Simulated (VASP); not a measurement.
# InAs: input slips in a phonon run and what they do, part 2 of 2

Aim: see how common mistakes in a phonon run show up, on InAs. The starting structure is a measured crystal structure from the Crystallography Open Database.

VASP 6.6.1.

Results so far: reference T2 199.3 cm⁻¹.

## 3. Modes with finite displacements, else as the reference

Level of this step: LDA; plane waves and PAW (In_d, As) (VASP).

Against step 2 the input has IBRION = 6, NFREE = 2, POTIM = 0.015 and no LEPSILON (also changed: NSW).

Contents of INCAR:

```
SYSTEM = InAs
PREC = Accurate
ENCUT = 450
EDIFF = 1E-08
NELM = 100
ISMEAR = 0
SIGMA = 0.03
LREAL = .FALSE.
ALGO = Normal
GGA = CA
NBANDS = 15
LORBIT = 11
LWAVE = .FALSE.
LCHARG = .FALSE.
KPAR = 2
IBRION = 6
NFREE = 2
POTIM = 0.015
NSW = 1
ISIF = 2
```

Contents of POSCAR:

```
InAs
1.0
    0.0000000000      3.0174383242      3.0174383242
    3.0174383242      0.0000000000      3.0174383242
    3.0174383242      3.0174383242      0.0000000000
In As
1 1
Direct
    0.0000000000      0.0000000000      0.0000000000
    0.7500000000      0.7500000000      0.7500000000
```

Contents of KPOINTS:

```
Automatic mesh
0
Gamma
6 6 6
0 0 0
```

PAW data sets: In_d and As (LDA family, release 64).

The run is started by

```console
$ mpirun -np 2 vasp_std
```

What it wrote:

```text
[... set-up lines as in an earlier step ...]
 entering main loop
       N       E                     dE             d eps       ncg     rms          rms(c)
[... 14 cycles as in an earlier step ...]
   1 F= -.90094776E+01 E0= -.90093704E+01  d E =-.214253E-03
[...]
2 F= -.90087170E+01 E0= -.90086482E+01  d E =-.137622E-03
[...]
3 F= -.90087170E+01 E0= -.90086482E+01  d E =-.137633E-03
[...]
4 F= -.90087194E+01 E0= -.90086506E+01  d E =-.137588E-03
[...]
5 F= -.90087194E+01 E0= -.90086506E+01  d E =-.137606E-03
 Finite differences progress:
  Degree of freedom:   2/  2
  Displacement:        2/  2
  Total:               4/  4
```

Wall time 38 s (2 MPI ranks of Intel Xeon Platinum 8259CL at 2.50GHz (Skylake/Cascade Lake), shared host); peak memory 0.36 GiB.

OUTCAR, selected parts (step 3):

```text
  Total        0.0027630     -0.0002424     -0.0002424      0.0000000     -0.1267789      0.0000000
  in kB        0.0805658     -0.0070694     -0.0070694      0.0000000     -3.6966834      0.0000000
  external PRESSURE =       0.0221424 kB  Pullay stress =       0.0000000 kB

 POSITION                                       TOTAL-FORCE (eV/Angst)
 -----------------------------------------------------------------------------------
      0.00000      0.00000      0.00000        -0.103212      0.000000      0.000000
      4.51116      4.52616      4.52616         0.103212      0.000000      0.000000
 -----------------------------------------------------------------------------------
    total drift:                               -0.000033      0.000000      0.000000

  FREE ENERGIE OF THE ION-ELECTRON SYSTEM (eV)
  ---------------------------------------------------
  free  energy   TOTEN  =        -9.0087193736 eV

  energy  without entropy=       -9.0085817672  energy(sigma->0) =       -9.00865057

[... 2 parts as in an earlier step ...]

[... 1 further part left out ...]
[key lines of the parts left out:]
E-fermi :   4.4223
```

The last energy, forces and stress in OUTCAR belong to the last displaced cell, not to that of POSCAR.

With finite displacements, else as the reference the mode is T2 203.2 cm⁻¹, +3.9 cm⁻¹ from the reference.

## 4. Modes with perturbation theory asked for with a meta-GGA

A slip made on purpose: perturbation theory asked for with a meta-GGA. Against step 2 the input has METAGGA = R2SCAN, LASPH = .TRUE. and no GGA (also changed: NELM).

Contents of INCAR:

```
SYSTEM = InAs
PREC = Accurate
ENCUT = 450
EDIFF = 1E-08
NELM = 60
ISMEAR = 0
SIGMA = 0.03
LREAL = .FALSE.
ALGO = Normal
NBANDS = 15
LORBIT = 11
LWAVE = .FALSE.
LCHARG = .FALSE.
KPAR = 2
IBRION = 8
LEPSILON = .TRUE.
ISIF = 2
METAGGA = R2SCAN
LASPH = .TRUE.
```

POSCAR is that of step 3.

KPOINTS is that of step 3.

The run is started by

```console
$ mpirun -np 2 vasp_std
```

What it wrote:

```text
[banner, memory and clock lines left out]
running    2 mpi-ranks, on    1 nodes
[...]
|                                                                             |
|               ----> ADVICE to this user running VASP <----                  |
|                                                                             |
|     You enforced a specific xc type in the INCAR file but a different       |
|     [... a line on the potential file left out ...]
|     I HOPE YOU KNOW WHAT YOU ARE DOING!                                     |
|                                                                             |

 LDA part: xc-table for (None), standard interpolation
 POSCAR, INCAR and KPOINTS ok, starting setup
[...]
entering main loop
       N       E                     dE             d eps       ncg     rms          rms(c)
DAV:   1    -0.414593989823E+03   -0.41459E+03   -0.77993E+03   480   0.118E+03
DAV:   2    -0.527111825342E+03   -0.11252E+03   -0.10821E+03   515   0.293E+02
[...]
1 F= -.53146525E+03 E0= -.53146525E+03  d E =-.102326E-10
|                                                                             |
|     EEEEEEE  RRRRRR   RRRRRR   OOOOOOO  RRRRRR      ###     ###     ###     |
|     E        R     R  R     R  O     O  R     R     ###     ###     ###     |
|     E        R     R  R     R  O     O  R     R     ###     ###     ###     |
|     EEEEE    RRRRRR   RRRRRR   O     O  RRRRRR       #       #       #      |
|     E        R   R    R   R    O     O  R   R                               |
|     E        R    R   R    R   O     O  R    R      ###     ###     ###     |
|     EEEEEEE  R     R  R     R  OOOOOOO  R     R     ###     ###     ###     |
|                                                                             |
|     You have switched on METAGGA and linear-response routines. This         |
|     combination is currently not supported. If you have selected            |
|     LEPSILON=.TRUE., you can try using LCALCEPS=.TRUE. instead. In all      |
|     other cases, VASP will stop. SOOO sorry...                              |
|                                                                             |
|       ---->  I REFUSE TO CONTINUE WITH THIS SICK JOB ... BYE!!! <----       |
|                                                                             |

1
1
```

The job ended after 40 s (2 MPI ranks).

VASP stopped with this message: “You have switched on METAGGA and linear-response routines. This combination is currently not supported. If you have selected LEPSILON=.TRUE., you can try using LCALCEPS=.TRUE. instead”.

## 5. Modes with a cutoff far too low

A slip made on purpose: a cutoff far too low. Against step 2 the input has ENCUT = 130 (also changed: NELM).

Contents of INCAR:

```
SYSTEM = InAs
PREC = Accurate
ENCUT = 130
EDIFF = 1E-08
NELM = 60
ISMEAR = 0
SIGMA = 0.03
LREAL = .FALSE.
ALGO = Normal
GGA = CA
NBANDS = 15
LORBIT = 11
LWAVE = .FALSE.
LCHARG = .FALSE.
KPAR = 2
IBRION = 8
LEPSILON = .TRUE.
ISIF = 2
```

POSCAR is that of step 4.

KPOINTS is that of step 4.

The run is started by

```console
$ mpirun -np 2 vasp_std
```

What it wrote:

```text
[... set-up lines as in an earlier step ...]
 entering main loop
       N       E                     dE             d eps       ncg     rms          rms(c)
DAV:   1     0.434045150775E+02    0.43405E+02   -0.46155E+03   634   0.351E+02
DAV:   2     0.466356529122E+01   -0.38741E+02   -0.38337E+02   592   0.122E+02
DAV:   3     0.427027015719E+01   -0.39330E+00   -0.39307E+00   529   0.129E+01
DAV:   4     0.426933958075E+01   -0.93058E-03   -0.93056E-03   641   0.660E-01
[...]
DAV:  14     0.708356176733E+01    0.13248E-06   -0.36290E-08   564   0.132E-03    0.528E-04
DAV:  15     0.708356175089E+01   -0.16442E-07   -0.48948E-09   345   0.416E-04    0.352E-04
DAV:  16     0.708356174730E+01   -0.35902E-08   -0.12293E-09   275   0.171E-04
   1 F= 0.70835617E+01 E0= 0.70836689E+01  d E =-.214253E-03
 Linear response reoptimize wavefunctions to high precision
DAV:   1     0.708356174789E+01    0.59435E-09   -0.71402E-11   338   0.476E-05
DAV:   2     0.708356174790E+01    0.29559E-11   -0.70463E-12   268   0.120E-05
 Linear response G [H, r] |phi>, progress :
  Direction:   1
[...]
RMM:  12    -0.417439304336E+00    0.86203E-08    0.53499E-09  2352   0.387E-06    0.108E-06
 first order change of Fermi-energy  -0.62782E-04
 force on displaced ion       1 direction 1 :  -5.397   0.000   0.000
 Born effective charge ion    1 direction 1 :   4.440   0.000   0.000
 Linear response progress:
  Degree of freedom:   2/  2
       N       E                     dE             d eps       ncg     rms          rms(c)
RMM:   1    -0.446869116733E-01   -0.44687E-01    0.68444E-02  2995   0.984E-01
RMM:   2    -0.436376053714E-01    0.10493E-02   -0.19790E-03  2170   0.210E-01    0.886E-02
RMM:   3    -0.436851604273E-01   -0.47555E-04   -0.10594E-04  2328   0.407E-02    0.470E-02
RMM:   4    -0.438409416338E-01   -0.15578E-03   -0.66208E-05  2297   0.351E-02    0.748E-03
[...]
RMM:   8    -0.438391739356E-01   -0.40351E-06    0.46006E-08  2376   0.103E-04    0.699E-05
RMM:   9    -0.438390216601E-01    0.15228E-06    0.29435E-09  2421   0.233E-05    0.107E-05
RMM:  10    -0.438390156653E-01    0.59948E-08   -0.34923E-10  1989   0.369E-06    0.468E-06
 first order change of Fermi-energy   0.54669E-03
 force on displaced ion       2 direction 1 :  -5.555   0.000   0.000
 Born effective charge ion    2 direction 1 :  -3.245   0.000   0.000
 Born effective charges drift removed
 Linear response finished
```

The job ended after 12 s (2 MPI ranks; peak memory 0.23 GiB; 22 s of CPU time).

OUTCAR, selected parts (step 5):

```text
  Total     -120.6678406   -120.6678406   -120.6678406      0.0000000     -0.0000000      0.0000000
  in kB    -3518.4948676  -3518.4948676  -3518.4948676      0.0000000     -0.0000000      0.0000000
  external PRESSURE =   -3518.4948676 kB  Pullay stress =       0.0000000 kB

 POSITION                                       TOTAL-FORCE (eV/Angst)
 -----------------------------------------------------------------------------------
      0.00000      0.00000      0.00000        -0.000000     -0.000000     -0.000000
      4.52616      4.52616      4.52616         0.000000      0.000000      0.000000
 -----------------------------------------------------------------------------------
    total drift:                                0.000012      0.000012      0.000010

 MACROSCOPIC STATIC DIELECTRIC TENSOR (including local field effects in DFT)
 ------------------------------------------------------
          27.323107    -0.000000    -0.000000
[... 6 lines left out ...]
           8.795335    -0.000000     0.000000
          -0.000000     8.795335    -0.000000
           0.000000    -0.000000     8.795335
 ------------------------------------------------------

[... 1 part as in an earlier step ...]

[... 1 further part left out ...]
```

With a cutoff far too low the mode is T2 181.5 cm⁻¹, -17.8 cm⁻¹ from the reference.

## 6. Modes with one-sided displacements

A slip made on purpose: one-sided displacements. Against step 2 the input has IBRION = 6, NFREE = 1, POTIM = 0.015 and no LEPSILON (also changed: NELM and NSW).

Edit INCAR of step 5 so:

```diff
@@ -2,3 +2,3 @@
 PREC = Accurate
-ENCUT = 130
+ENCUT = 450
 EDIFF = 1E-08
@@ -15,4 +15,6 @@
 KPAR = 2
-IBRION = 8
-LEPSILON = .TRUE.
+IBRION = 6
+NFREE = 1
+POTIM = 0.015
+NSW = 1
 ISIF = 2
```

POSCAR is that of step 5.

KPOINTS is that of step 5.

The run is started by

```console
$ mpirun -np 2 vasp_std
```

What it wrote:

```text
[... set-up lines as in an earlier step ...]
 entering main loop
       N       E                     dE             d eps       ncg     rms          rms(c)
[... 14 cycles as in an earlier step ...]
   1 F= -.90094776E+01 E0= -.90093704E+01  d E =-.214253E-03
 Found     2 degrees of freedom:
 Finite differences POTIM= 0.01500 DOF=   2
[...]
N       E                     dE             d eps       ncg     rms          rms(c)
[... 7 cycles as in an earlier step ...]
   2 F= -.90087170E+01 E0= -.90086482E+01  d E =-.137622E-03
 Finite differences progress:
  Degree of freedom:   1/  2
  Displacement:        1/  1
  Total:               1/  2
[...]
N       E                     dE             d eps       ncg     rms          rms(c)
DAV:   1    -0.900556524919E+01    0.31517E-02   -0.13072E+00  1646   0.722E+00    0.174E-01
DAV:   2    -0.900875262488E+01   -0.31874E-02   -0.33358E-02  1993   0.175E+00    0.609E-02
DAV:   3    -0.900873072058E+01    0.21904E-04   -0.28080E-04  1994   0.204E-01    0.368E-02
DAV:   4    -0.900871943014E+01    0.11290E-04   -0.42442E-05  1827   0.108E-01    0.125E-02
[... 3 lines left out ...]
   3 F= -.90087194E+01 E0= -.90086506E+01  d E =-.137613E-03
 Finite differences progress:
  Degree of freedom:   2/  2
  Displacement:        1/  1
  Total:               2/  2
```

Wall time 22 s (2 MPI ranks); peak memory 0.34 GiB.

From OUTCAR (step 6):

```text
  Total        0.0029366     -0.0000329     -0.0000329      0.0000000      0.1266800      0.0000000
  in kB        0.0856277     -0.0009601     -0.0009601      0.0000000      3.6938017      0.0000000
  external PRESSURE =       0.0279025 kB  Pullay stress =       0.0000000 kB

 POSITION                                       TOTAL-FORCE (eV/Angst)
 -----------------------------------------------------------------------------------
      0.00000      0.00000      0.00000         0.103277      0.000000      0.000000
      4.54116      4.52616      4.52616        -0.103277      0.000000      0.000000
 -----------------------------------------------------------------------------------
    total drift:                                0.000155      0.000000      0.000000

  FREE ENERGIE OF THE ION-ELECTRON SYSTEM (eV)
  ---------------------------------------------------
  free  energy   TOTEN  =        -9.0087193840 eV

  energy  without entropy=       -9.0085817708  energy(sigma->0) =       -9.00865058

[... 2 parts as in an earlier step ...]

[... 1 further part left out ...]
[key lines of the parts left out:]
E-fermi :   4.4223
```

With one-sided displacements the mode is T2 203.2 cm⁻¹, as with finite displacements, else as the reference.

## 7. Modes with a structure that was not relaxed

A slip made on purpose: a structure that was not relaxed. Against step 2 the input has another starting structure (also changed: NELM).

Edit INCAR of step 6 so:

```diff
@@ -15,6 +15,4 @@
 KPAR = 2
-IBRION = 6
-NFREE = 1
-POTIM = 0.015
-NSW = 1
+IBRION = 8
+LEPSILON = .TRUE.
 ISIF = 2
```

Contents of POSCAR:

```
InAs
1.0
    0.0000000000      3.0290000000      3.0290000000
    3.0290000000      0.0000000000      3.0290000000
    3.0290000000      3.0290000000      0.0000000000
In As
1 1
Direct
    0.0000000000      0.0000000000      0.0000000000
    0.7500000000      0.7500000000      0.7500000000
```

KPOINTS is that of step 6.

The run is started by

```console
$ mpirun -np 2 vasp_std
```

What it wrote:

```text
[... set-up lines as in an earlier step ...]
 entering main loop
       N       E                     dE             d eps       ncg     rms          rms(c)
DAV:   1     0.110751345345E+03    0.11075E+03   -0.77956E+03   487   0.116E+03
DAV:   2    -0.144242371164E+01   -0.11219E+03   -0.10844E+03   508   0.300E+02
DAV:   3    -0.912213038299E+01   -0.76797E+01   -0.76451E+01   634   0.803E+01
DAV:   4    -0.931488897518E+01   -0.19276E+00   -0.19272E+00   575   0.142E+01
[...]
DAV:  12    -0.900816408802E+01    0.23703E-05   -0.44422E-06   675   0.260E-02    0.666E-03
DAV:  13    -0.900816413235E+01   -0.44322E-07   -0.65975E-07   662   0.464E-03    0.184E-03
DAV:  14    -0.900816412990E+01    0.24406E-08   -0.21478E-08   576   0.229E-03
   1 F= -.90081641E+01 E0= -.90080570E+01  d E =-.214253E-03
 Linear response reoptimize wavefunctions to high precision
DAV:   1    -0.900816413040E+01   -0.49158E-09   -0.29948E-09   530   0.995E-04
DAV:   2    -0.900816413040E+01   -0.31832E-11   -0.76454E-10   310   0.229E-04
 Linear response G [H, r] |phi>, progress :
  Direction:   1
[...]
RMM:  21    -0.237742687378E+00    0.68949E-08   -0.16043E-08  1918   0.116E-05    0.103E-06
 first order change of Fermi-energy  -0.81508E-04
 force on displaced ion       1 direction 1 :  -6.425   0.000   0.000
 Born effective charge ion    1 direction 1 :   2.474   0.000   0.000
 Linear response progress:
  Degree of freedom:   2/  2
       N       E                     dE             d eps       ncg     rms          rms(c)
RMM:   1    -0.472907222503E-01   -0.47291E-01    0.66887E-02  2861   0.155E+00
RMM:   2    -0.453005918563E-01    0.19901E-02    0.16709E-03  2193   0.561E-01    0.109E-01
RMM:   3    -0.460169391163E-01   -0.71635E-03   -0.20010E-03  2514   0.243E-01    0.459E-02
RMM:   4    -0.462052961445E-01   -0.18836E-03   -0.18695E-04  2569   0.869E-02    0.107E-02
[...]
RMM:   9    -0.462144475256E-01   -0.59400E-06    0.18497E-07  2613   0.441E-04    0.850E-05
RMM:  10    -0.462144738272E-01   -0.26302E-07    0.64241E-09  2759   0.173E-04    0.916E-05
RMM:  11    -0.462144682256E-01    0.56016E-08   -0.55683E-08  2885   0.696E-05    0.162E-05
 first order change of Fermi-energy   0.54895E-03
 force on displaced ion       2 direction 1 :  -6.395  -0.000  -0.000
 Born effective charge ion    2 direction 1 :  -3.128   0.000   0.000
 Born effective charges drift removed
 Linear response finished
```

Elapsed: 2.8 min, on 2 MPI ranks; peak memory 0.44 GiB; 5.5 min of CPU time.

OUTCAR, selected parts (step 7):

```text
  Total       -0.2351799     -0.2351799     -0.2351799     -0.0000000     -0.0000000      0.0000000
  in kB       -6.7792704     -6.7792704     -6.7792704     -0.0000000     -0.0000000      0.0000000
  external PRESSURE =      -6.7792704 kB  Pullay stress =       0.0000000 kB

 POSITION                                       TOTAL-FORCE (eV/Angst)
 -----------------------------------------------------------------------------------
      0.00000      0.00000      0.00000        -0.000000     -0.000000     -0.000000
      4.54350      4.54350      4.54350         0.000000      0.000000      0.000000
 -----------------------------------------------------------------------------------
    total drift:                                0.000000      0.000000      0.000000

 MACROSCOPIC STATIC DIELECTRIC TENSOR (including local field effects in DFT)
 ------------------------------------------------------
          32.928879    -0.000000    -0.000000
[... 5 lines left out ...]
 ------------------------------------------------------
           3.940659     0.000000     0.000000
           0.000000     3.940659    -0.000000
           0.000000    -0.000000     3.940659
 ------------------------------------------------------

[... 1 part as in an earlier step ...]

[... 1 further part left out ...]
```

With a structure that was not relaxed the mode is T2 196.0 cm⁻¹, -3.3 cm⁻¹ from the reference.

## 8. All runs side by side

```csv
run,ended,T2,method,core minutes
reference,converged,199.3,perturbation theory,5.8
"finite displacements, else as the reference",converged,203.2,finite displacements,1.27
perturbation theory asked for with a meta-GGA,stopped by VASP,-,perturbation theory,1.33
a cutoff far too low,converged,181.5,perturbation theory,0.393
one-sided displacements,converged,203.2,finite displacements,0.733
a structure that was not relaxed,converged,196.0,perturbation theory,5.57
```

Modes are in cm⁻¹, degenerate ones as one, matched between runs by symmetry and order. A number in brackets counts the listed modes of one symmetry from the lowest. The symmetry labels come from an automatic analysis and can be wrong where levels nearly coincide. Core minutes are wall time times ranks of the run shown, on a shared host.

## 9. What came out

- T2, reference: 199.3 cm⁻¹
- T2, finite displacements, else as the reference: 203.2 cm⁻¹
- T2, a cutoff far too low: 181.5 cm⁻¹
- T2, one-sided displacements: 203.2 cm⁻¹
- T2, a structure that was not relaxed: 196.0 cm⁻¹
- run with perturbation theory asked for with a meta-GGA: stopped by VASP

VASP stopped by itself in the run with perturbation theory asked for with a meta-GGA. Finished, but with signs in the output that stand out against the reference: a cutoff far too low, with modes off by up to -18 cm⁻¹, in T2 (signs: a pressure of -351.8 GPa on the undisplaced cell); a structure that was not relaxed, with modes off by up to -3.3 cm⁻¹, in T2 (signs: a pressure of -0.7 GPa on the undisplaced cell). Little came of one-sided displacements in this material. Runs with finite displacements are held against the sound run of that kind. The reference (perturbation theory) and the sound run with finite displacements differ by +3.9 cm⁻¹ in T2 themselves, and which lies nearer isn't tested. The dielectric constants and Born charges in the logs aren't compared here; at a small gap they can be far off, and in a run without a gap they mean nothing. Further runs on this material are not shown.

## Going back: too coarse a k mesh for the modes

The reference modes, of the phonon run of InAs at LDA with ENCUT = 450, a volume of 27.47 Å³ an atom and a 6×6×6 mesh, come from a 6×6×6 mesh. Force constants can need a much denser mesh than the energy does, above all for a soft mode, which is a small difference of large terms, or where a displacement moves states near the Fermi level. VASP doesn't warn of that.

Below, "first run" is the phonon run of InAs at LDA with ENCUT = 450, a volume of 27.47 Å³ an atom and a 6×6×6 mesh, whose input and log are not printed here. The reruns have denser meshes, and leave the response to a field out to save time. Changes from the first run's INCAR to the rerun's:

```diff
-KPAR = 2
+KPAR = 4
-LEPSILON = .TRUE.
```

The rerun's KPOINTS:

```
Automatic mesh
0
Gamma
16 16 16
0 0 0
```

KPAR sets how the ranks divide the work, and VASP may round the number of bands up to suit it. The runs side by side (optical modes are numbered from each first run's own lowest and followed by their patterns; imaginary ones are negative):

| run | k mesh | optical mode 1 (cm⁻¹) | wall time |
| --- | --- | --- | --- |
| first run | 6×6×6 | 199.3 | 2.9 min on 2 ranks |
| the same again | 6×6×6 | 199.3 | 92 s on 2 ranks |
| test | 8×8×8 | 208.2 | 96 s on 2 ranks |
| test | 10×10×10 | 211.5 | 84 s on 4 ranks |
| test | 12×12×12 | 212.9 | 1.8 min on 4 ranks |
| rerun | 16×16×16 | 214.0 | 2.6 min on 8 ranks |

The last three rows agree within 2.6 cm⁻¹, so the tabulated values have converged to about that. The first run was on 2 MPI ranks of Intel Xeon Platinum 8259CL at 2.50GHz (Skylake/Cascade Lake), shared host. The later ones used another build of VASP 6.6.1, on AMD EPYC (Zen 3 and Zen 4) in virtual machines on shared hosts, so their times compare only roughly.

The following had the same fault, and got the rerun's setting too:

| run | quantity | first | rerun | wall time of the rerun |
| --- | --- | --- | --- | --- |
| LDA phonon run (step 3) | optical mode 1 (cm⁻¹) | 203.2 | 214.2 | 5 min on 4 ranks |

Optical mode 1 goes from 199.3 to 214.0 cm⁻¹ (+7.4 %). The rerun replaces the reference's values. Runs above that weren't repeated still carry their own mesh's error, and shouldn't be taken as converged.

[Lines on the potential files, build, host, timing and source positions are cut from VASP's logs without a mark.]

[Logs are printed without paths, hosts, clocks, repeated set-up lines and the standing remarks that a program may print on its own settings, such as how far it seeks lower states.]

[Hosts, paths, dates, database ids (printed as entryN), source tags and the programs' standing remarks are cut or masked in the printed files.]
